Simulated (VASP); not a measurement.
# Al2O3 (Corundum): structure and properties in VASP, part 3 of 3

Aim: relax Al2O3 (Corundum) with LDA, compute its properties on that cell and hold them against experiment. The start is a cell from a database of measured crystal structures.

VASP 6.6.1, plane waves and PAW; the level of theory is named at each step.

So far. Step 11 (Independent-particle dielectric function (LDA)): Its static limit, 3.32, stands beside 3.22 from the response with local fields; local fields, the finite band count and the meshes make the difference. The mean of ε2 over directions passes 5 % of its top at 6.62 eV, against a least direct gap of 6.40 eV on this mesh, so absorption sets in close to the direct gap. Step 12 (Core-level energies (LDA)): Atoms of one element give levels within 0.1 eV of each other.

### 13. Band structure (TB-mBJ)

This step: TB-mBJ; plane waves and PAW (Al, O) (VASP 6.6.1).

The mesh alone shows little of the dispersion and can miss band extrema, so KPOINTS_OPT adds a path through the symmetry points after the self-consistent cycle. TB-mBJ is a local potential fitted to gaps: it costs far less than a hybrid but gives no energy.

INCAR

```
SYSTEM = Al2O3
PREC = Accurate
ENCUT = 520
EDIFF = 1E-06
NELM = 150
ISMEAR = 0
SIGMA = 0.05
LREAL = .FALSE.
ALGO = Normal
METAGGA = MBJ
LASPH = .TRUE.
NBANDS = 48
LORBIT = 11
LWAVE = .FALSE.
LCHARG = .FALSE.
KPAR = 8
```

POSCAR

```
Al2O3
1.0
    2.3670620062      1.3666238864      4.3008486415
   -2.3670620062      1.3666238864      4.3008486415
    0.0000000000     -2.7332477729      4.3008486415
Al O
4 6
Direct
    0.3519681835      0.3519681835      0.3519681835
    0.1480318165      0.1480318165      0.1480318165
    0.6480318165      0.6480318165      0.6480318165
    0.8519681835      0.8519681835      0.8519681835
    0.5557658886      0.9442341114      0.2500000000
    0.2500000000      0.5557658886      0.9442341114
    0.9442341114      0.2500000000      0.5557658886
    0.4442341114      0.0557658886      0.7500000000
    0.7500000000      0.4442341114      0.0557658886
    0.0557658886      0.7500000000      0.4442341114
```

KPOINTS

```
Automatic mesh
0
Gamma
6 6 6
0 0 0
```

KPOINTS_OPT

```
Line mode
12
Line-mode
Reciprocal
  0.00000000   0.00000000   0.00000000 GAMMA
  0.50000000   0.00000000   0.00000000 L

  0.50000000   0.00000000   0.00000000 L
  0.50000000   0.23397959  -0.23397959 B1

  0.76602041   0.50000000   0.23397959 B
  0.50000000   0.50000000   0.50000000 Z

  0.50000000   0.50000000   0.50000000 Z
  0.00000000   0.00000000   0.00000000 GAMMA

  0.00000000   0.00000000   0.00000000 GAMMA
  0.36698979   0.00000000  -0.36698979 X

  0.63301021   0.36698979   0.00000000 Q
  0.50000000   0.50000000   0.00000000 F

  0.50000000   0.50000000   0.00000000 F
  0.63301021   0.63301021   0.23397959 P1

  0.63301021   0.63301021   0.23397959 P1
  0.50000000   0.50000000   0.50000000 Z

  0.50000000   0.00000000   0.00000000 L
  0.76602041   0.36698979   0.36698979 P
```

PAW data sets: Al and O (LDA family, release 64).

Run with:

```bash
$ mpirun -np 8 vasp_std
```

Run time: 70 s. Hardware: 8 MPI ranks of Intel Xeon 6975P-C (Granite Rapids), shared host; peak memory 3.3 GiB; 9.2 min of CPU time.

This functional is a potential without an energy, so its energies, forces and stress mean nothing and are not read. The PAW data sets were made with LDA, a small mismatch for this functional.

Numbers from this step:

```yaml
scf_cycles: 50
bands: 48
fermi_energy: 7.093 eV
least_gap_on_mesh_and_path: 8.171 eV
least_direct_gap_on_mesh_and_path: 8.171 eV
```

Electronic bands along the path, in eV, zero at the valence-band top; v1 is the highest filled band, c1 the lowest empty one:

```
          point     v4     v3     v2     v1     c1     c2     c3     c4
              Γ  -0.46  -0.07  -0.07   0.00   8.17  11.25  12.88  13.68
0.45 of the way  -0.70  -0.38  -0.13  -0.08   9.21  12.12  12.23  13.17
              L  -0.83  -0.83  -0.24  -0.24  11.52  11.52  11.79  11.79
0.55 of the way  -0.77  -0.77  -0.28  -0.28  11.45  11.45  12.05  12.05
             B1  -0.78  -0.78  -0.46  -0.46  11.83  11.83  12.29  12.29
      jump to B  -0.78  -0.78  -0.46  -0.46  11.83  11.83  12.29  12.29
0.45 of the way  -0.81  -0.81  -0.53  -0.53  11.54  11.54  12.95  12.95
              Z  -0.37  -0.37  -0.37  -0.37  10.72  10.72  13.44  13.44
0.45 of the way  -0.48  -0.48  -0.15  -0.15   9.30  11.29  12.82  14.11
              Γ  -0.46  -0.07  -0.07   0.00   8.17  11.25  12.88  13.68
0.55 of the way  -0.82  -0.49  -0.18  -0.09  10.05  11.79  12.36  12.71
              X  -0.83  -0.77  -0.51  -0.25  11.58  11.69  11.92  12.53
      jump to Q  -0.83  -0.77  -0.51  -0.25  11.58  11.69  11.92  12.53
0.55 of the way  -0.85  -0.79  -0.69  -0.23  11.69  11.96  12.12  12.40
              F  -0.94  -0.83  -0.69  -0.23  11.76  12.02  12.07  12.54
0.45 of the way  -0.94  -0.79  -0.70  -0.27  11.82  12.09  12.13  12.42
             P1  -0.95  -0.78  -0.67  -0.42  11.87  12.19  12.37  12.46
0.55 of the way  -0.68  -0.62  -0.47  -0.46  11.19  11.20  13.06  13.51
              Z  -0.37  -0.37  -0.37  -0.37  10.72  10.72  13.44  13.44
      jump to L  -0.83  -0.83  -0.24  -0.24  11.52  11.52  11.79  11.79
0.55 of the way  -0.98  -0.73  -0.42  -0.35  11.48  11.69  11.94  12.40
              P  -0.95  -0.78  -0.67  -0.42  11.87  12.19  12.37  12.46
```

Of the projections kept (Al, O), the largest for each band there, as a share of the weight inside these atoms' spheres; weight between the spheres isn't counted:

```
point      v4      v3      v2      v1       c1       c2       c3       c4
    Γ  O 0.99  O 0.98  O 0.98  O 0.97   O 0.58  Al 0.63  Al 0.73  Al 0.64
    L  O 0.97  O 0.97  O 0.98  O 0.98   O 0.64   O 0.64  Al 0.66  Al 0.66
   B1  O 0.98  O 0.98  O 0.97  O 0.97  Al 0.52  Al 0.52   O 0.56   O 0.56
    B  O 0.98  O 0.98  O 0.97  O 0.97  Al 0.52  Al 0.52   O 0.56   O 0.56
    Z  O 0.98  O 0.98  O 0.98  O 0.98   O 0.60   O 0.60  Al 0.85  Al 0.85
    Γ  O 0.99  O 0.98  O 0.98  O 0.97   O 0.58  Al 0.63  Al 0.73  Al 0.64
```

The gap moves by +1.77 eV against LDA.

### 14. Bands along the symmetry lines (LDA) with a changed input

This step: LDA; plane waves and PAW (Al, O) (VASP 6.6.1).

Levels along the symmetry lines show where the bands peak and cross; KPOINTS_OPT computes them in the converged potential. Some settings are moved from the usual, to see what they do.

INCAR

```
SYSTEM = Al2O3
PREC = Accurate
ENCUT = 520
EDIFF = 1E-06
NELM = 100
ISMEAR = 0
SIGMA = 0.05
LREAL = .FALSE.
ALGO = Normal
GGA = CA
NBANDS = 48
LORBIT = 11
LWAVE = .FALSE.
LCHARG = .FALSE.
KPAR = 8
ISYM = 1
```

POSCAR is that of step 13.

KPOINTS is that of step 13.

KPOINTS_OPT is that of step 13.

Run with:

```bash
$ mpirun -np 8 vasp_std
```

The job ended after 28 s (8 MPI ranks; peak memory 2.6 GiB).

Numbers from this step:

| Property | Result |
| --- | --- |
| SCF cycles | 12 |
| Fermi energy | 6.275 eV |
| pressure | 0.07248 GPa |
| least gap on mesh and path | 6.404 eV |
| least direct gap on mesh and path | 6.404 eV |

Electronic bands along the path, in eV, zero at the valence-band top; v1 is the highest filled band, c1 the lowest empty one:

```
          point     v4     v3     v2     v1    c1    c2     c3     c4
              Γ  -0.52  -0.04  -0.04   0.00  6.40  9.07  10.76  11.52
0.45 of the way  -0.78  -0.43  -0.13  -0.10  7.45  9.93  10.14  10.77
              L  -0.94  -0.94  -0.28  -0.28  9.45  9.45   9.72   9.72
0.55 of the way  -0.87  -0.87  -0.33  -0.33  9.39  9.39   9.89   9.89
             B1  -0.88  -0.88  -0.52  -0.52  9.70  9.70  10.12  10.12
      jump to B  -0.88  -0.88  -0.52  -0.52  9.70  9.70  10.12  10.12
0.45 of the way  -0.94  -0.94  -0.58  -0.58  9.53  9.53  10.68  10.68
              Z  -0.39  -0.39  -0.39  -0.39  8.73  8.73  10.99  10.99
0.45 of the way  -0.53  -0.53  -0.13  -0.13  7.48  9.16  10.54  11.49
              Γ  -0.52  -0.04  -0.04   0.00  6.40  9.07  10.76  11.52
0.55 of the way  -0.89  -0.56  -0.22  -0.10  8.24  9.69  10.17  10.46
              X  -0.92  -0.89  -0.59  -0.29  9.52  9.57   9.70  10.08
      jump to Q  -0.92  -0.89  -0.59  -0.29  9.52  9.57   9.70  10.08
0.55 of the way  -0.98  -0.90  -0.77  -0.27  9.51  9.79   9.82  10.25
              F  -1.05  -0.94  -0.77  -0.26  9.44  9.82   9.94  10.45
0.45 of the way  -1.06  -0.90  -0.79  -0.31  9.53  9.82  10.01  10.36
             P1  -1.06  -0.89  -0.77  -0.48  9.71  9.78  10.21  10.45
0.55 of the way  -0.76  -0.70  -0.51  -0.50  9.20  9.21  10.72  11.09
              Z  -0.39  -0.39  -0.39  -0.39  8.73  8.73  10.99  10.99
      jump to L  -0.94  -0.94  -0.28  -0.28  9.45  9.45   9.72   9.72
0.55 of the way  -1.10  -0.84  -0.50  -0.40  9.27  9.56   9.99  10.22
              P  -1.06  -0.89  -0.77  -0.48  9.71  9.78  10.21  10.45
```

Of the projections kept (Al, O), the largest for each band there, as a share of the weight inside these atoms' spheres; weight between the spheres isn't counted:

```
point      v4      v3      v2      v1       c1       c2       c3       c4
    Γ  O 0.98  O 0.97  O 0.97  O 0.96   O 0.59  Al 0.61  Al 0.73  Al 0.60
    L  O 0.96  O 0.96  O 0.98  O 0.98   O 0.59   O 0.59  Al 0.54  Al 0.54
   B1  O 0.97  O 0.97  O 0.97  O 0.97  Al 0.50  Al 0.50   O 0.56   O 0.56
    B  O 0.97  O 0.97  O 0.97  O 0.97  Al 0.50  Al 0.50   O 0.56   O 0.56
    Z  O 0.98  O 0.98  O 0.98  O 0.98   O 0.61   O 0.61  Al 0.84  Al 0.84
    Γ  O 0.98  O 0.97  O 0.97  O 0.96   O 0.59  Al 0.61  Al 0.73  Al 0.60
```

Against the sound run “Bands along the symmetry lines (LDA)”, the energy at zero smearing moves by +0.0 meV an atom, the pressure by -0.00 GPa and the gap by +0.00 eV.

### 15. Outcome

- relaxed volume: 8.348 Å³/atom
- relaxed conventional cell a, b, c: 4.734, 4.734, 12.903 Å; angles 90.0, 90.0, 120.0°
- space group after relaxing, within 0.02 Å: R-3c (No. 167)
- band gap: 6.40 eV, direct
- gap among the points of the DOS mesh alone, an upper bound: 6.40 eV
- highest zone-centre mode: 755 cm⁻¹
- bulk modulus (Hill): 257 GPa
- shear modulus (Hill): 164 GPa
- Debye temperature from the elastic constants: 1033 K
- static dielectric constant from modes and Born charges, mean: 9.73
- electronic dielectric constant, mean: 3.22
- strongest peak of ε2, mean over directions: 11.3 eV
- ε1 at zero frequency, no local fields, mean: 3.32
- shallowest level of the frozen cores: Al1 2p, 61.6 eV deep
- band gap (TB-mBJ): 8.17 eV, direct

**Reading.** With LDA, Al2O3 (Corundum) relaxes to 8.348 Å³/atom in space group R-3c (held by the symmetry of the run) and has a direct gap of 6.40 eV. Against the listed cell the volume lies -1.8 % (a -0.6 %, c -0.7 %). Dielectric tensor and Born charges (LDA): The principal values of the electronic dielectric tensor with local fields are 3.19, 3.23 and 3.23. Dielectric tensor and Born charges (LDA): Mean Born effective charge: Al1 2.93, O5 -1.96 e. Band structure (TB-mBJ): On this path the gap is direct, 8.17 eV, with the valence top at Γ and the conduction bottom at Γ. Bands along the symmetry lines (LDA) with a changed input: The path shows a direct gap of 6.40 eV (valence top at Γ, conduction bottom at Γ). The other levels ran on the cell relaxed with LDA, and without spin-orbit coupling unless named. Semilocal functionals usually underestimate gaps. Modes at Γ alone can't show that the crystal is stable at other wave vectors, and the LO-TO splitting is not included. No search among competing phases was made, and a listed structure need not be the one stable at ambient conditions. All values are for a static lattice at zero temperature.

Comparison with the measured values:

| quantity | measured | LDA | TB-mBJ |
| --- | --- | --- | --- |
| lattice constant a (Å) | 4.7594 | 4.734 (-0.5 %) | - |
| lattice constant c (Å) | 12.9921 | 12.903 (-0.7 %) | - |
| band gap (least gap) (eV) | 8.7 | 6.40 (-2.30 eV) | 8.17 (-0.53 eV) |
| Raman mode, A1g (cm⁻¹) | 416.7 | 420 (+0.9 %) | - |
| infrared mode, Eu(1) TO, planar mode (cm⁻¹) | 385 | 390 (+1.4 %) | - |
| infrared mode, Eu(2) TO, planar mode (cm⁻¹) | 440 | 441 (+0.2 %) | - |
| infrared mode, Eu(3) TO, planar mode (cm⁻¹) | 570 | 580 (+1.8 %) | - |
| infrared mode, Eu(4) TO, planar mode (cm⁻¹) | 633 | 635 (+0.3 %) | - |

Measured values from pmc:8509643 (2021), pmc:5906618 (2018), pmc:9693301 (2022) and arxiv:1905.08660 (2019).

Verdict: Measured modes were matched to the nearest mode of that symmetry; at LDA, 5 of them have a partner, and the computed frequencies miss them by 0.9 % on average (mean signed +0.9 %), which is good agreement. 2 further measured lines are left out: they lack a usable label, or no computed mode of their label or degeneracy could be paired (by label, or within 15 % without labels). The lattice constant a is off by -0.5 %: good agreement. The lattice constant c is off by -0.7 %: good agreement. For the band gap, of the levels listed nearest comes TB-mBJ (-0.53 eV, good agreement) and farthest LDA (-2.30 eV, a clear miss). An optical gap can lie under the band gap by the exciton's binding. Zero-point and thermal motion shift the measured gap. The grades are ours: good and fair within 0.7 and 1.5 % for the lattice constant a, 0.8 and 2 % for the lattice constant c, 3 and 7 % for the Raman mode and 3 and 7 % for the infrared mode. For lattice constants, Raman mode and infrared mode the calculation has a static lattice, without zero-point motion or thermal expansion.

[Lines on the potential files, build, host, timing and source positions are cut from VASP's logs without a mark.]

[Logs are printed without paths, hosts, clocks, repeated set-up lines and the standing remarks that a program may print on its own settings, such as how far it seeks lower states.]

[Hosts, paths, dates, database ids (printed as entryN), source tags and the programs' standing remarks are cut or masked in the printed files.]

[A measured line is paired with the nearest computed mode of its activity, which favours agreement.]

[In band tables of VASP the shares of atoms and orbitals are scaled to a sum of 1 inside the atoms' spheres.]
